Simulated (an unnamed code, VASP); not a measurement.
## SnTeS in two plane-wave programs

One calculation is typed for both programs; each brings its own data sets. How far apart do they land? The cell is taken from a series of runs on this material, whose earlier steps may have relaxed, scaled, displaced or heated it; both programs get it as it stands.

Program: the unnamed code. Level of theory: plane waves, with VASP 6.6.1 beside it; PBE. Results are calculated unless marked as measured.

### 1. The structure

The cell holds 3 atoms: 1 Sn, 1 S and 1 Te. Its edges and angles: a = 3.895 Å, b = 3.924 Å, c = 30.000 Å, α = 90.0°, β = 90.0°, γ = 119.8°. Vacuum lies along c.

### 2. VASP: zone-centre phonons, PBE, pair 1

Second derivatives magnify differences that forces hide, and they need a tight electronic threshold.

Lines of VASP's logs that name or quote its potential files are left out.

Input file INCAR:

```
SYSTEM = SnTeS
PREC = Accurate
ENCUT = 500
EDIFF = 1E-08
NELM = 120
ISMEAR = 1
SIGMA = 0.2
LREAL = .FALSE.
ALGO = Normal
GGA = PE
NBANDS = 19
LORBIT = 11
LWAVE = .FALSE.
LCHARG = .FALSE.
ISIF = 2
LDIPOL = .TRUE.
IDIPOL = 3
DIPOL = 0.5 0.5 0.332
LVHAR = .TRUE.
IBRION = 8
LASPH = .TRUE.
GGA_COMPAT = .FALSE.
NELMDL = -8
KPAR = 2
```

Input file POSCAR:

```
SnTeS
1.0
    3.8950912418      0.0000000000      0.0000000000
   -1.9475456209      3.4069804451      0.0000000000
    0.0000000000      0.0000000000     30.0000000000
Sn S Te
1 1 1
Direct
    0.9992231559      0.9984463118      0.3373931302
    0.3330203632      0.6660407265      0.3846115109
    0.6677564808      0.3355129617      0.2746620255
```

Input file KPOINTS:

```
Automatic mesh
0
Gamma
12 12 1
0 0 0
```

PAW data sets: Sn_d, S and Te (PBE family, release 64).

The run is started by

```sh
$ mpirun -np 2 vasp_std
```

Numbers of over 12 decimals in the logs are rounded to 6 here.

Output:

```text
[banner, memory and clock lines left out]
running    2 mpi-ranks, on    1 nodes
 distrk:  each k-point on    1 cores,    2 groups
 distr:  one band on    1 cores,    1 groups

 POSCAR found type information on POSCAR SnS Te
 POSCAR found :  3 types and       3 ions
 LDA part: xc-table for (Slater+PW92), standard interpolation
 POSCAR, INCAR and KPOINTS ok, starting setup
 FFT: planning ... GRIDC
 FFT: planning ... GRID_SOFT
 FFT: planning ... GRID
 WAVECAR not read
 entering main loop
       N       E                     dE             d eps       ncg     rms          rms(c)
DAV:   1     0.169497482155E+03    0.16950E+03   -0.10092E+04  1970   0.977E+02
DAV:   2     0.834141547894E+01   -0.16116E+03   -0.15739E+03  2186   0.212E+02
DAV:   3    -0.112213999801E+02   -0.19563E+02   -0.19436E+02  2098   0.848E+01
DAV:   4    -0.118563157335E+02   -0.63492E+00   -0.63331E+00  2364   0.182E+01
DAV:   5    -0.118713647165E+02   -0.15049E-01   -0.15047E-01  2475   0.258E+00
DAV:   6    -0.118715089486E+02   -0.14423E-03   -0.14423E-03  2371   0.238E-01
DAV:   7    -0.118715152158E+02   -0.62672E-05   -0.62672E-05  2503   0.434E-02
DAV:   8    -0.118715153107E+02   -0.94884E-07   -0.94356E-07  2387   0.552E-03    0.715E+00
DAV:   9    -0.115501243169E+02    0.32139E+00   -0.15101E+00  2145   0.828E+00    0.469E+00
DAV:  10    -0.115674844389E+02   -0.17360E-01   -0.95018E-01  1890   0.481E+00    0.185E+00
DAV:  11    -0.115339839012E+02    0.33501E-01   -0.41173E-01  1934   0.268E+00    0.484E-01
DAV:  12    -0.115316168605E+02    0.23670E-02   -0.25198E-02  2028   0.106E+00    0.390E-01
DAV:  13    -0.115318221851E+02   -0.20532E-03   -0.55575E-03  2239   0.351E-01    0.262E-01
DAV:  14    -0.115317005215E+02    0.12166E-03   -0.36730E-03  2137   0.281E-01    0.140E-01
[...]
DAV:  27    -0.115318098348E+02   -0.15950E-05   -0.31115E-08  1627   0.422E-04    0.740E-04
DAV:  28    -0.115318103793E+02   -0.54449E-06   -0.84652E-09  1868   0.463E-04    0.479E-04
DAV:  29    -0.115318106878E+02   -0.30849E-06   -0.45415E-09  1697   0.258E-04    0.234E-04
DAV:  30    -0.115318107251E+02   -0.37338E-07    0.14559E-10  1889   0.102E-04    0.208E-04
DAV:  31    -0.115318108846E+02   -0.15941E-06   -0.12312E-09  1448   0.127E-04    0.157E-04
DAV:  32    -0.115318109153E+02   -0.30772E-07    0.26468E-10  1808   0.714E-05    0.135E-04
DAV:  33    -0.115318109363E+02   -0.20951E-07    0.23400E-10  1647   0.479E-05    0.418E-05
DAV:  34    -0.115318109431E+02   -0.68153E-08    0.32227E-10  1552   0.400E-05
   1 F= -.11531811E+02 E0= -.11531541E+02  d E =-.810600E-03
 Linear response reoptimize wavefunctions to high precision
DAV:   1    -0.115318109477E+02   -0.45934E-08    0.38355E-10  1787   0.255E-05
DAV:   2    -0.115318109477E+02    0.90949E-11    0.40601E-10  1275   0.782E-06
 Linear response DOF=           9
 Linear response progress:
  Degree of freedom:   1/  9
       N       E                     dE             d eps       ncg     rms          rms(c)
RMM:   1    -0.209040355996E+00   -0.20904E+00    0.67067E-01  3307   0.130E+01
RMM:   2    -0.214551259080E+00   -0.55109E-02   -0.14857E-02  5122   0.914E-01    0.897E-02
RMM:   3    -0.214456546620E+00    0.94712E-04   -0.12968E-03  5638   0.251E-01    0.487E-02
RMM:   4    -0.214197005239E+00    0.25954E-03   -0.13493E-04  5682   0.823E-02    0.209E-02
RMM:   5    -0.214083712113E+00    0.11329E-03   -0.18757E-05  5656   0.338E-02    0.571E-03
RMM:   6    -0.214088862288E+00   -0.51502E-05   -0.40911E-06  6303   0.128E-02    0.254E-03
RMM:   7    -0.214096179385E+00   -0.73171E-05   -0.14956E-07  6191   0.500E-03    0.599E-04
RMM:   8    -0.214098803603E+00   -0.26242E-05    0.66344E-08  6304   0.212E-03    0.137E-04
RMM:   9    -0.214099499884E+00   -0.69628E-06   -0.87354E-08  6355   0.929E-04    0.578E-05
[...]
RMM:  11    -0.102819579551E+00   -0.16408E-06    0.40697E-08  6313   0.414E-05    0.128E-05
RMM:  12    -0.102819562335E+00    0.17216E-07    0.23522E-07  5990   0.215E-05    0.331E-06
RMM:  13    -0.102819568670E+00   -0.63345E-08   -0.46451E-08  6182   0.108E-05    0.692E-07
 first order change of Fermi-energy  -0.27435E-03
 force on displaced ion       2 direction 1 :  -2.361  -0.007  -0.001
 Linear response progress:
  Degree of freedom:   5/  9
       N       E                     dE             d eps       ncg     rms          rms(c)
RMM:   1    -0.103721190735E+00   -0.10372E+00    0.35853E-02  3820   0.179E+00
RMM:   2    -0.102274775009E+00    0.14464E-02   -0.36774E-03  3045   0.344E-01    0.117E-01
RMM:   3    -0.102579359613E+00   -0.30458E-03   -0.29411E-04  3131   0.103E-01    0.546E-02
RMM:   4    -0.102902967214E+00   -0.32361E-03   -0.79474E-05  3231   0.491E-02    0.130E-02
RMM:   5    -0.102948905298E+00   -0.45938E-04   -0.56748E-06  3388   0.150E-02    0.583E-03
RMM:   6    -0.102937889101E+00    0.11016E-04   -0.83719E-07  3335   0.489E-03    0.273E-03
RMM:   7    -0.102940941670E+00   -0.30526E-05   -0.38881E-08  3245   0.151E-03    0.178E-03
RMM:   8    -0.102949954785E+00   -0.90131E-05   -0.60087E-08  3090   0.124E-03    0.154E-04
RMM:   9    -0.102949733917E+00    0.22087E-06    0.14303E-07  3577   0.335E-04    0.933E-05
RMM:  10    -0.102949270741E+00    0.46318E-06    0.10009E-07  3280   0.138E-04    0.347E-05
[...]
RMM:   9    -0.127972404475E+00   -0.42216E-04   -0.12342E-06  3028   0.332E-03    0.130E-03
RMM:  10    -0.127993829096E+00   -0.21425E-04   -0.51190E-07  3292   0.207E-03    0.636E-04
RMM:  11    -0.128009904616E+00   -0.16076E-04   -0.70947E-07  2992   0.192E-03    0.283E-04
RMM:  12    -0.128009588030E+00    0.31659E-06    0.85858E-07  3182   0.850E-04    0.154E-04
RMM:  13    -0.128012270402E+00   -0.26824E-05   -0.99312E-07  3241   0.925E-04    0.815E-05
RMM:  14    -0.128011185780E+00    0.10846E-05   -0.35464E-08  3281   0.383E-04    0.899E-05
[...]
RMM:  18    -0.128008618792E+00    0.19205E-06   -0.62045E-08  3323   0.513E-05    0.909E-06
RMM:  19    -0.128008592286E+00    0.26506E-07    0.76825E-08  3432   0.275E-05    0.191E-06
RMM:  20    -0.128008615405E+00   -0.23119E-07   -0.23803E-08  3354   0.182E-05    0.107E-06
RMM:  21    -0.128008663069E+00   -0.47664E-07   -0.65587E-09  3171   0.135E-05    0.102E-06
RMM:  22    -0.128008760645E+00   -0.97576E-07   -0.10111E-08  3181   0.139E-05    0.811E-07
RMM:  23    -0.128008828627E+00   -0.67981E-07   -0.85135E-09  3141   0.123E-05    0.598E-07
RMM:  24    -0.128008854770E+00   -0.26144E-07   -0.68774E-09  2829   0.117E-05    0.397E-07
RMM:  25    -0.128008857506E+00   -0.27356E-08   -0.74806E-09  2518   0.113E-05    0.127E-07
 first order change of Fermi-energy  -0.11215E+01
 force on displaced ion       2 direction 3 :  -0.000   0.105  -8.819
 Linear response progress:
  Degree of freedom:   7/  9
       N       E                     dE             d eps       ncg     rms          rms(c)
RMM:   1    -0.426733847193E-01   -0.42673E-01    0.23897E-02  6336   0.870E-01
RMM:   2    -0.424702537872E-01    0.20313E-03   -0.17615E-03  4998   0.222E-01    0.578E-02
RMM:   3    -0.425849933112E-01   -0.11474E-03   -0.11795E-04  5557   0.661E-02    0.361E-02
RMM:   4    -0.427206949016E-01   -0.13570E-03   -0.20654E-05  5558   0.297E-02    0.749E-03
RMM:   5    -0.427460192875E-01   -0.25324E-04   -0.13973E-06  6090   0.827E-03    0.268E-03
RMM:   6    -0.427446606186E-01    0.13587E-05   -0.21560E-07  5554   0.320E-03    0.376E-04
RMM:   7    -0.427457930319E-01   -0.11324E-05   -0.98570E-08  5947   0.874E-04    0.223E-04
RMM:   8    -0.427463760665E-01   -0.58303E-06    0.90636E-08  5727   0.341E-04    0.353E-05
RMM:   9    -0.427463767958E-01   -0.72932E-09    0.10399E-07  6292   0.995E-05    0.195E-05
RMM:  10    -0.427463500781E-01    0.26718E-07    0.31951E-08  5911   0.348E-05    0.817E-06
RMM:  11    -0.427463503104E-01   -0.23223E-09    0.77066E-09  6091   0.173E-05    0.233E-06
 first order change of Fermi-energy  -0.59711E-04
 force on displaced ion       3 direction 1 :  -1.739   0.002  -0.001
 Linear response progress:
  Degree of freedom:   8/  9
       N       E                     dE             d eps       ncg     rms          rms(c)
RMM:   1    -0.428574550109E-01   -0.42857E-01    0.25169E-02  3682   0.876E-01
RMM:   2    -0.427046538844E-01    0.15280E-03   -0.17595E-03  2921   0.221E-01    0.580E-02
RMM:   3    -0.428169165620E-01   -0.11226E-03   -0.11483E-04  3219   0.655E-02    0.368E-02
RMM:   4    -0.429548000567E-01   -0.13788E-03   -0.21426E-05  3228   0.301E-02    0.750E-03
RMM:   5    -0.429783606768E-01   -0.23561E-04   -0.14256E-06  3497   0.816E-03    0.288E-03
RMM:   6    -0.429781325248E-01    0.22815E-06   -0.15500E-07  3244   0.289E-03    0.997E-04
RMM:   7    -0.429785695844E-01   -0.43706E-06   -0.64362E-08  3338   0.120E-03    0.296E-04
RMM:   8    -0.429791653546E-01   -0.59577E-06   -0.19311E-08  3202   0.408E-04    0.144E-04
RMM:   9    -0.429795469051E-01   -0.38155E-06   -0.33267E-09  3332   0.212E-04    0.245E-05
RMM:  10    -0.429795319596E-01    0.14946E-07    0.73667E-08  3562   0.595E-05    0.122E-05
RMM:  11    -0.429795430998E-01   -0.11140E-07   -0.21634E-08  3407   0.259E-05    0.313E-06
RMM:  12    -0.429795600933E-01   -0.16994E-07   -0.16304E-08  3637   0.990E-06    0.189E-06
RMM:  13    -0.429795655857E-01   -0.54923E-08    0.11401E-08  3130   0.610E-06    0.603E-07
 first order change of Fermi-energy   0.31200E-01
 force on displaced ion       3 direction 2 :  -0.000  -1.884   0.019
 Linear response progress:
  Degree of freedom:   9/  9
       N       E                     dE             d eps       ncg     rms          rms(c)
RMM:   1    -0.806107729042E-01   -0.80611E-01    0.46837E-02  3593   0.146E+00
RMM:   2    -0.722249967969E-01    0.83858E-02   -0.83854E-03  3322   0.445E-01    0.205E-01
RMM:   3    -0.722192650213E-01    0.57318E-05   -0.56836E-03  3240   0.305E-01    0.185E-01
RMM:   4    -0.700565747552E-01    0.21627E-02   -0.77432E-04  2919   0.132E-01    0.615E-02
RMM:   5    -0.700732163796E-01   -0.16642E-04   -0.17079E-04  3213   0.596E-02    0.261E-02
RMM:   6    -0.701341836787E-01   -0.60967E-04   -0.95928E-06  3410   0.178E-02    0.161E-02
RMM:   7    -0.702399539908E-01   -0.10577E-03   -0.93728E-06  3153   0.127E-02    0.335E-03
RMM:   8    -0.702583618315E-01   -0.18408E-04   -0.16958E-06  3535   0.530E-03    0.215E-03
RMM:   9    -0.703113315511E-01   -0.52970E-04   -0.13696E-06  3206   0.373E-03    0.123E-03
RMM:  10    -0.703236200867E-01   -0.12289E-04   -0.47094E-07  3128   0.171E-03    0.767E-04
RMM:  11    -0.703418695503E-01   -0.18249E-04   -0.77592E-07  3170   0.187E-03    0.309E-04
RMM:  12    -0.703460262718E-01   -0.41567E-05    0.32835E-07  3160   0.894E-04    0.192E-04
RMM:  13    -0.703478145548E-01   -0.17883E-05   -0.53542E-07  3392   0.991E-04    0.973E-05
RMM:  14    -0.703468792226E-01    0.93533E-06   -0.83915E-09  3351   0.313E-04    0.947E-05
[...]
RMM:  18    -0.703440242883E-01    0.25751E-06   -0.35275E-08  3404   0.515E-05    0.557E-06
RMM:  19    -0.703439048959E-01    0.11939E-06   -0.64664E-09  3331   0.278E-05    0.388E-06
RMM:  20    -0.703439319061E-01   -0.27010E-07   -0.42710E-09  3492   0.133E-05    0.180E-06
RMM:  21    -0.703439714504E-01   -0.39544E-07    0.25381E-09  3205   0.878E-06    0.167E-06
RMM:  22    -0.703440378965E-01   -0.66446E-07   -0.16315E-10  3206   0.717E-06    0.921E-07
RMM:  23    -0.703440789359E-01   -0.41039E-07    0.54475E-10  3064   0.528E-06    0.443E-07
RMM:  24    -0.703441285138E-01   -0.49578E-07    0.30851E-10  2996   0.526E-06    0.443E-07
RMM:  25    -0.703441370235E-01   -0.85097E-08    0.55832E-09  2447   0.431E-06    0.180E-07
 first order change of Fermi-energy  -0.12509E+01
 force on displaced ion       3 direction 3 :   0.000   0.017  -5.747
 Linear response finished
```

From OUTCAR (step 2):

```text
ion  position               nearest neighbor table
   1  0.999  0.998  0.337-   2 2.66   2 2.66   2 2.68   3 2.94   3 2.94   3 2.94
   2  0.333  0.666  0.385-   1 2.66   1 2.66   1 2.68
   3  0.668  0.336  0.275-   1 2.94   1 2.94   1 2.94

  LATTYP: Found a base centered orthorhombic cell.
 ALAT       =     3.8950912418
 B/A-ratio  =     1.7493713156
 C/A-ratio  =     7.7020018628

 Subroutine GETGRP returns: Found  2 space group operations
 (whereof  2 operations were pure point group operations)

The static configuration has the point symmetry C_1h.

 Found     43 irreducible k-points:

   k-points           NKPTS =     43   k-points in BZ     NKDIM =     43   number of bands    NBANDS=     19

   dimension x,y,z NGX =    28 NGY =   30 NGZ =  224
   dimension x,y,z NGXF=    56 NGYF=   60 NGZF=  448

   ENCUT  =  500.0 eV  36.75 Ry    6.06 a.u.   7.10  7.15 54.70*2*pi/ulx,y,z

   NELECT =      26.0000    total number of electrons

 k-points in reciprocal lattice and weights: Automatic mesh
   0.00000000  0.00000000  0.00000000       0.007
   0.08333333  0.00000000  0.00000000       0.028
   0.16666667  0.00000000  0.00000000       0.028
   0.25000000  0.00000000  0.00000000       0.028
   0.33333333  0.00000000  0.00000000       0.028
   0.41666667  0.00000000  0.00000000       0.028
   0.50000000  0.00000000  0.00000000       0.014
   0.00000000  0.08333333  0.00000000       0.014
   0.08333333  0.08333333  0.00000000       0.028
[...]
0.16666667  0.41666667  0.00000000       0.014
   0.00000000  0.50000000  0.00000000       0.007

 dipolmoment           0.000000      0.000000      0.050117 electrons x Angstroem

 average (electrostatic) potential at core
       1-110.3823       2 -94.5139       3 -97.0268

  Total       -0.2104596     -0.3197923      0.0009889      0.0000000      0.0006312      0.0000000
  in kB       -0.8469755     -1.2869748      0.0039798      0.0000000      0.0025401      0.0000000
  external PRESSURE =      -0.7099902 kB  Pullay stress =       0.0000000 kB

  energy-cutoff  :      500.00
  volume of cell :      398.11
      direct lattice vectors                 reciprocal lattice vectors
     3.895091242  0.000000000  0.000000000     0.256733395  0.146757520  0.000000000
    -1.947545621  3.406980445  0.000000000     0.000000000  0.293515040  0.000000000
     0.000000000  0.000000000 30.000000000     0.000000000  0.000000000  0.033333333

 POSITION                                       TOTAL-FORCE (eV/Angst)
 -----------------------------------------------------------------------------------
      1.94755      3.40169     10.12179        -0.000000     -0.000432      0.004430
     -0.00000      2.26919     11.53835         0.000000      0.000602      0.003250
      1.94755      1.14309      8.23986         0.000000     -0.000170     -0.007680
 -----------------------------------------------------------------------------------
    total drift:                               -0.000023     -0.000013     -0.001071

 Eigenvectors and eigenvalues of the dynamical matrix
 ----------------------------------------------------

   1 f  =    8.766919 THz    55.084176 2PiTHz  292.432935 cm-1    36.257047 meV
             X         Y         Z           dx          dy          dz
      1.947546  3.401687 10.121794    -0.000000    0.007830   -0.358044
     -0.000000  2.269188 11.538345    -0.000000   -0.016377    0.932415
      1.947546  1.143086  8.239861     0.000000    0.000494    0.045568

   2 f  =    4.680613 THz    29.409161 2PiTHz  156.128455 cm-1    19.357453 meV
             X         Y         Z           dx          dy          dz
      1.947546  3.401687 10.121794    -0.450535   -0.000000    0.000000
     -0.000000  2.269188 11.538345     0.892667   -0.000000    0.000000
      1.947546  1.143086  8.239861    -0.012772   -0.000000   -0.000000

   3 f  =    4.519806 THz    28.398780 2PiTHz  150.764506 cm-1    18.692408 meV
             X         Y         Z           dx          dy          dz
      1.947546  3.401687 10.121794     0.000000   -0.440051    0.013197
     -0.000000  2.269188 11.538345    -0.000000    0.896682    0.025821
      1.947546  1.143086  8.239861    -0.000000   -0.027824   -0.026474

   4 f  =    3.779447 THz    23.746964 2PiTHz  126.068770 cm-1    15.630528 meV
             X         Y         Z           dx          dy          dz
      1.947546  3.401687 10.121794    -0.000000    0.008978    0.410582
     -0.000000  2.269188 11.538345    -0.000000   -0.033400    0.200433
      1.947546  1.143086  8.239861     0.000000    0.008048   -0.888813

   5 f  =    2.582225 THz    16.224595 2PiTHz   86.133739 cm-1    10.679218 meV
             X         Y         Z           dx          dy          dz
      1.947546  3.401687 10.121794    -0.000000   -0.618542   -0.001632
     -0.000000  2.269188 11.538345    -0.000000   -0.280427   -0.001231
      1.947546  1.143086  8.239861     0.000000    0.733938    0.009904

   6 f  =    2.477997 THz    15.569716 2PiTHz   82.657093 cm-1    10.248169 meV
             X         Y         Z           dx          dy          dz
      1.947546  3.401687 10.121794    -0.608511    0.000000    0.000000
     -0.000000  2.269188 11.538345    -0.296588    0.000000   -0.000000
      1.947546  1.143086  8.239861     0.736037   -0.000000    0.000000

   7 f/i=    0.000884 THz     0.005554 2PiTHz    0.029484 cm-1     0.003656 meV
             X         Y         Z           dx          dy          dz
      1.947546  3.401687 10.121794     0.653248   -0.000000   -0.000000
     -0.000000  2.269188 11.538345     0.339383   -0.000000   -0.000000
      1.947546  1.143086  8.239861     0.676821   -0.000000   -0.000000

   8 f/i=    0.010208 THz     0.064139 2PiTHz    0.340505 cm-1     0.042217 meV
             X         Y         Z           dx          dy          dz
      1.947546  3.401687 10.121794     0.000000    0.650845    0.000366
     -0.000000  2.269188 11.538345     0.000000    0.340453    0.000288
      1.947546  1.143086  8.239861     0.000000    0.678596    0.000159

   9 f/i=    1.476461 THz     9.276877 2PiTHz   49.249431 cm-1     6.106149 meV
             X         Y         Z           dx          dy          dz
      1.947546  3.401687 10.121794     0.000000   -0.004385   -0.838481
     -0.000000  2.269188 11.538345     0.000000    0.005445   -0.299600
      1.947546  1.143086  8.239861     0.000000    0.002159   -0.455122

 ELASTIC MODULI CONTR FROM IONIC RELAXATION (kBar)
 Direction    XX          YY          ZZ          XY          YZ          ZX
 --------------------------------------------------------------------------------
 XX         -63.8912    -38.6250    -72.5264      0.0000      8.1851     -0.0000
 YY         -38.6250    -62.1974    -70.8343      0.0000     -8.8366     -0.0000
 ZZ         -72.5264    -70.8343   -130.6303      0.0000     -0.2936     -0.0000
 XY           0.0000      0.0000      0.0000     -3.8438     -0.0000      1.5223
 YZ           8.1851     -8.8366     -0.2936     -0.0000    -23.7629     -0.0000
 ZX          -0.0000     -0.0000     -0.0000      1.5223     -0.0000    -65.4275
 --------------------------------------------------------------------------------

 vacuum level on the upper side and lower side of the slab         2.632         1.949
```

Energies printed during the response cycles are not total energies of the cell.

### Rerun: the dipole correction in a response run

The input of VASP's phonon run in step 2 combines linear response (IBRION = 8) with the dipole correction (LDIPOL). VASP doesn't warn of that, but in this version the combination can spoil the modes that move atoms along the normal. The modes show it: a free slab can be moved in any direction at no cost, so three of them must be zero, yet only two lie within 10 cm⁻¹ of zero.

The rerun leaves the dipole correction out. Changes to INCAR:

```diff
-LDIPOL = .TRUE.
-IDIPOL = 3
-DIPOL = 0.5 0.5 0.332
-LVHAR = .TRUE.
-KPAR = 2
+KPAR = 16
```

KPAR shares the k points among the ranks. The runs side by side:

| run | LDIPOL |
| --- | --- |
| first run | on |
| rerun | off |
| finite displacements | on |

The modes in cm⁻¹, with imaginary ones negative and each column sorted, so that a row need not be the same vibration throughout:

| no. | first run | rerun | finite displacements |
| --- | --- | --- | --- |
| 1 | -49.2 | -0.4 | -0.2 |
| 2 | -0.3 | -0.2 | -0.1 |
| 3 | 0.0 | 0.0 | -0.1 |
| 4 | 82.7 | 82.7 | 82.6 |
| 5 | 86.1 | 86.1 | 86.0 |
| 6 | 126.1 | 136.5 | 136.6 |
| 7 | 150.8 | 150.7 | 150.7 |
| 8 | 156.1 | 156.0 | 156.2 |
| 9 | 292.4 | 282.1 | 282.4 |

Finite displacements (IBRION = 6) are an independent check, and do work with the dipole correction. Row by row, the rerun and that check differ by at most 0.4 cm⁻¹. Differences are taken before rounding. The first run was on 2 MPI ranks of Intel Xeon Platinum 8259CL at 2.50GHz (Skylake/Cascade Lake), shared host. The new runs used another build of VASP 6.6.1, on 16 MPI ranks of AMD EPYC (Zen 3) in a virtual machine, shared host.

Row by row, the first run and the rerun differ most at no. 1 (-49.2 against -0.4 cm⁻¹), no. 6 (126.1 against 136.5 cm⁻¹) and no. 9 (292.4 against 282.1 cm⁻¹). The new values replace the first ones. The other numbers above are still those of the first settings.

(Part 1 of 2 ends here.)

[Lines on the potential files, build, host, timing and source positions are cut from VASP's logs without a mark.]

[Logs are printed without paths, hosts, clocks, repeated set-up lines and the standing remarks that a program may print on its own settings, such as how far it seeks lower states.]

[Hosts, paths, dates, database ids (printed as entryN), source tags and the programs' standing remarks are cut or masked in the printed files.]

[VASP runs that did not converge can be left out without a line of their own.]
